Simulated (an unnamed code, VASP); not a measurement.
# Cross-check of Ir between VASP and the unnamed code, part 2 of 2

Aim: how closely do two programs agree when they are given the same cell, functional and k mesh? Of the first pair: The structure shown is the start of the unnamed-code relaxation below; VASP solves that cell, so the two are compared at the walk's first step.

VASP 6.6.1 and the unnamed code.

So far. Step 4 (Comparison): The forces differ by 55 meV/Å r.m.s., which is 8.5 % of the r.m.s. force of 0.651 eV/Å (both taken over all components). Where the cell holds vacuum, a pressure given here is an average over it and none of the material. Step 5 (unnamed code: relaxation, LDA): This is the run of step 2 again, met here at its other cell.

### Step 6. VASP: single point, LDA, relaxed cell, pair 2

Level of this step: LDA; plane waves and PAW (Ir) (VASP).

The same cell, functional (in two slightly different forms), mesh and smearing now go to VASP, with its own data sets.

INCAR reads:

```
SYSTEM = Ir
PREC = Accurate
ENCUT = 400
EDIFF = 1E-06
NELM = 120
ISMEAR = 0
SIGMA = 0.1
LREAL = .FALSE.
ALGO = Normal
GGA = CA
NBANDS = 19
LASPH = .TRUE.
LORBIT = 11
LWAVE = .FALSE.
LCHARG = .FALSE.
ISIF = 2
LDIPOL = .TRUE.
IDIPOL = 3
DIPOL = 0.5 0.5 0.267
LVHAR = .TRUE.
GGA_COMPAT = .FALSE.
NELMDL = -8
KPAR = 2
```

POSCAR reads:

```
Ir
1.0
    1.8604754608      1.8604754608      0.0000000000
   -1.8604754608      1.8604754608      0.0000000000
    0.0000000000      0.0000000000     31.4799830400
Ir
3
Direct
    0.0000000000      0.0000000000      0.2080798184
    0.5000000000      0.5000000000      0.2674715545
    0.0000000000      0.0000000000      0.3268632906
```

KPOINTS reads:

```
Automatic mesh
0
Gamma
8 8 1
0 0 0
```

The projector-augmented-wave data sets are Ir (LDA family, release 64).

On the command line:

```sh
> mpirun -np 2 vasp_std
```

Numbers of over 12 decimals in the logs are rounded to 6 here.

Output:

```text
[... set-up lines as in an earlier step ...]
 entering main loop
       N       E                     dE             d eps       ncg     rms          rms(c)
DAV:   1     0.209631169318E+03    0.20963E+03   -0.83202E+03   570   0.874E+02
DAV:   2    -0.124699993672E+02   -0.22210E+03   -0.20769E+03   715   0.308E+02
DAV:   3    -0.290383505098E+02   -0.16568E+02   -0.15624E+02   703   0.827E+01
DAV:   4    -0.296251355338E+02   -0.58679E+00   -0.56908E+00   778   0.168E+01
[...]
DAV:  15    -0.279464036804E+02    0.87807E-04   -0.29189E-04   856   0.177E-01    0.286E-02
DAV:  16    -0.279464043971E+02   -0.71674E-06   -0.23834E-05   636   0.517E-02    0.984E-03
DAV:  17    -0.279464047681E+02   -0.37097E-06   -0.39263E-06   485   0.236E-02
   1 F= -.27946405E+02 E0= -.27935891E+02  d E =-.210281E-01
```

Hardware: 2 MPI ranks of AMD EPYC 9R45 (Zen 5), shared host.

Parts of OUTCAR (step 6):

```text
  Total        0.7361490      0.7361490      0.6232884      0.0000000      0.0000000     -0.0000000
  in kB        5.4120768      5.4120768      4.5823396      0.0000000      0.0000000     -0.0000000
  external PRESSURE =       5.1354977 kB  Pullay stress =       0.0000000 kB

 POSITION                                       TOTAL-FORCE (eV/Angst)
 -----------------------------------------------------------------------------------
      0.00000      0.00000      6.55035        -0.000000     -0.000000     -0.164291
      0.00000      1.86048      8.42000         0.000000      0.000000     -0.000000
      0.00000      0.00000     10.28965         0.000000      0.000000      0.164291
 -----------------------------------------------------------------------------------
    total drift:                               -0.000000      0.000000      0.000049

  FREE ENERGIE OF THE ION-ELECTRON SYSTEM (eV)
  ---------------------------------------------------
  free  energy   TOTEN  =       -27.9464047681 eV

  energy  without entropy=      -27.9253766338  energy(sigma->0) =      -27.93589070

[... 1 part as in an earlier step ...]

[... 2 further parts left out ...]
[key lines of the parts left out:]
E-fermi :  -2.6796
```

The run ends at a pressure of 0.51 GPa, with forces up to 0.16 eV/Å.

### Step 7. Differences

What differs besides the data sets and the points named for the pairs above, as far as they apply: the data sets hold 51 valence electrons in the unnamed code (on its PAW soft_1 files) and 27 in VASP. Total energies have different zeros and are not compared.

Forces (eV/Å; atoms numbered as in POSCAR):

```
atom      unnamed x, y, z          VASP x, y, z
 Ir1  0.000, 0.000, 0.000  0.000, 0.000, -0.164
 Ir2  0.000, 0.000, 0.000   0.000, 0.000, 0.000
 Ir3  0.000, 0.000, 0.000   0.000, 0.000, 0.164
```

The forces differ by 77 meV/Å r.m.s., where the r.m.s. force is 0.000 eV/Å in the unnamed code and 0.077 eV/Å in VASP: the atoms lie near their places of rest in the unnamed code, so a percentage would say little (all taken over all components). Where the cell holds vacuum, a pressure given here is an average over it and none of the material.

### Step 8. The unnamed code: relaxation, LDA

The two programs are compared at the cell with which this relaxation starts, whose forces are those of its first step.

The structure compared here is the start of the unnamed-code relaxation; VASP solves that cell, so the two are compared at the walk's first step.

input.yaml reads:

```yaml
crystal:
  lattice:
    - [1.8604754608, 1.8604754608, 0.0]
    - [-1.8604754608, 1.8604754608, 0.0]
    - [0.0, 0.0, 31.47998304]
  atoms:
    - { symbol: Ir, position: [0.0, 0.0, 0.2080798184] }
    - { symbol: Ir, position: [0.5, 0.5, 0.2674715545] }
    - { symbol: Ir, position: [0.0, 0.0, 0.3268632906] }
  periodic: [true, true, false]
kpoints:
  mp_grid: { grid: [16, 16, 1] }
hamiltonian:
  xc: lda
  pseudopotentials: { kind: paw, paw: { folder: soft_1 }, xc_functional: pbe }
scf:
  occupations: { method: gaussian, width: 0.1 }
output:
  forces: true
  stress: true
  eigenvalues: true
  write_density: true
  write_potential: true
  elf: true
  volumetric_format: npy
relax:
  adjacent_minimum: "off"
  f_tol: 0.005
  max_steps: 80
  cell: { stress_2d_tol: 0.02 }
```

On the command line:

```sh
> dft run input.yaml --threads 4 --pin off --max-ram 16384MiB --backend cpu --events-out ev --progress --plain --runs-dir out
```

Output:

```text
[...]
Crystal: 3 atoms, lattice volume = 217.928 Å³
Basis set: ecut = 420 eV, 4293 PW (Γ)
Bands: 31, of which v1, the nominal top of the filled ones, is band 26 counted from 1 (25 counted from 0)
Symmetry: 16 space group operations
[...]
k-points: 45 of 256
[...]
--- Relaxed structure (3 steps of the walk, 3 accepted, 1 SCFs on fresh bases) ---
[...]
cell:  # Å, volume = 218.3185 Å³
    - [1.862143, 1.862143, 0.0]
    - [-1.862143, 1.862143, 0.0]
    - [0.0, 0.0, 31.47998304]
  atoms:
    - { symbol: Ir, position: [0, 0, 0.208180] }
    - { symbol: Ir, position: [0.5, 0.5, 0.2674715545] }
    - { symbol: Ir, position: [0, 0, 0.326763] }
[key lines of the parts left out:]
SCF converged after 6 iterations
Free energy (F): -34990.609365 eV
Fermi energy:    -5.806173 eV
P = ½ c Tr σ = -0.0087 N/m
```

Run time: 26 s. Hardware: 4 threads of Arm Neoverse V1, shared host; peak memory 0.58 GiB.

### Step 9. VASP: single point, LDA, start cell, pair 3

The same cell, functional (in two slightly different forms), mesh and smearing now go to VASP, with its own data sets.

INCAR is that of step 6.

POSCAR reads:

```
Ir
1.0
    1.8604750000      1.8604750000      0.0000000000
   -1.8604750000      1.8604750000      0.0000000000
    0.0000000000      0.0000000000     31.4799830000
Ir
3
Direct
    0.0000000000      0.0000000000      0.2080798138
    0.5000000000      0.5000000000      0.2674715549
    0.0000000000      0.0000000000      0.3268632960
```

KPOINTS reads:

```
Automatic mesh
0
Gamma
16 16 1
0 0 0
```

On the command line:

```sh
> mpirun -np 2 vasp_std
```

Output:

```text
[... set-up lines as in an earlier step ...]
 entering main loop
       N       E                     dE             d eps       ncg     rms          rms(c)
DAV:   1     0.211118797592E+03    0.21112E+03   -0.84996E+03  1726   0.880E+02
DAV:   2    -0.119073620852E+02   -0.22303E+03   -0.20736E+03  2143   0.308E+02
DAV:   3    -0.289338140230E+02   -0.17026E+02   -0.15821E+02  2192   0.821E+01
DAV:   4    -0.296291202645E+02   -0.69531E+00   -0.65433E+00  2240   0.177E+01
[...]
DAV:  21    -0.279370514429E+02   -0.19464E-05   -0.17418E-07  1138   0.229E-03    0.734E-04
DAV:  22    -0.279370527598E+02   -0.13170E-05   -0.68296E-08  1097   0.170E-03    0.721E-04
DAV:  23    -0.279370534916E+02   -0.73179E-06   -0.45639E-08  1071   0.121E-03
   1 F= -.27937053E+02 E0= -.27928685E+02  d E =-.167378E-01
```

Hardware: 2 MPI ranks of AMD EPYC 9R45 (Zen 5), shared host.

OUTCAR, selected parts (step 9):

```text
  Total        0.8441686      0.8441686      0.5408519      0.0000000     -0.0000000     -0.0000000
  in kB        6.2062265      6.2062265      3.9762783      0.0000000     -0.0000000     -0.0000000
  external PRESSURE =       5.4629104 kB  Pullay stress =       0.0000000 kB

 POSITION                                       TOTAL-FORCE (eV/Angst)
 -----------------------------------------------------------------------------------
      0.00000      0.00000      6.55035        -0.000000      0.000000     -0.145044
      0.00000      1.86048      8.42000         0.000000     -0.000000      0.000000
      0.00000      0.00000     10.28965         0.000000     -0.000000      0.145044
 -----------------------------------------------------------------------------------
    total drift:                                0.000000      0.000000      0.000025

  FREE ENERGIE OF THE ION-ELECTRON SYSTEM (eV)
  ---------------------------------------------------
  free  energy   TOTEN  =       -27.9370534916 eV

  energy  without entropy=      -27.9203157255  energy(sigma->0) =      -27.92868461

[... 3 further parts left out ...]
[key lines of the parts left out:]
E-fermi :  -2.6902
```

The run ends at a pressure of 0.55 GPa, with forces up to 0.15 eV/Å.

### Step 10. Comparison

What differs besides the data sets and the points named for the pairs above, as far as they apply: the data sets hold 51 valence electrons in the unnamed code (on its PAW soft_1 files) and 27 in VASP. Total energies have different zeros and are not compared.

Forces (eV/Å; atoms numbered as in POSCAR):

```csv
atom,"unnamed code x, y, z","VASP x, y, z"
Ir1,"0.000, 0.000, 0.021","0.000, 0.000, -0.145"
Ir2,"0.000, 0.000, 0.000","0.000, 0.000, 0.000"
Ir3,"0.000, 0.000, -0.021","0.000, 0.000, 0.145"
```

The forces differ by 78 meV/Å r.m.s., where the r.m.s. force is 0.010 eV/Å in the unnamed code and 0.068 eV/Å in VASP: the atoms lie near their places of rest in the unnamed code, so a percentage would say little (all taken over all components). Where the cell holds vacuum, a pressure given here is an average over it and none of the material.

### Step 11. What came out

* r.m.s. force difference (single point, LDA, start cell, pair 1): 8.5 % of the r.m.s. force
* r.m.s. force difference (single point, LDA, relaxed cell, pair 2): 77 meV/Å
* r.m.s. force difference (single point, LDA, start cell, pair 3): 78 meV/Å

**Reading.** The r.m.s. force difference is 78 meV/Å (single point, LDA, start cell, pair 3), beyond the 12 meV/Å picked in this series as the mark of a large difference. The data sets hold unlike numbers of valence electrons (51 in the unnamed code and 27 in VASP), so part of the differences may come from the potentials. What causes the difference of the single point, LDA, start cell, pair 1 pair stays open here. What causes the difference of the single point, LDA, relaxed cell, pair 2 pair stays open here. What causes the difference of the single point, LDA, start cell, pair 3 pair stays open here. 3 further pairs of this series are not shown here. How closely two codes agree says nothing of how well the functional describes the real material.

[Lines on the potential files, build, host, timing and source positions are cut from VASP's logs without a mark.]

[Logs are printed without paths, hosts, clocks, repeated set-up lines and the standing remarks that a program may print on its own settings, such as how far it seeks lower states.]

[Hosts, paths, dates, database ids (printed as entryN), source tags and the programs' standing remarks are cut or masked in the printed files.]

[VASP runs that did not converge can be left out without a line of their own.]
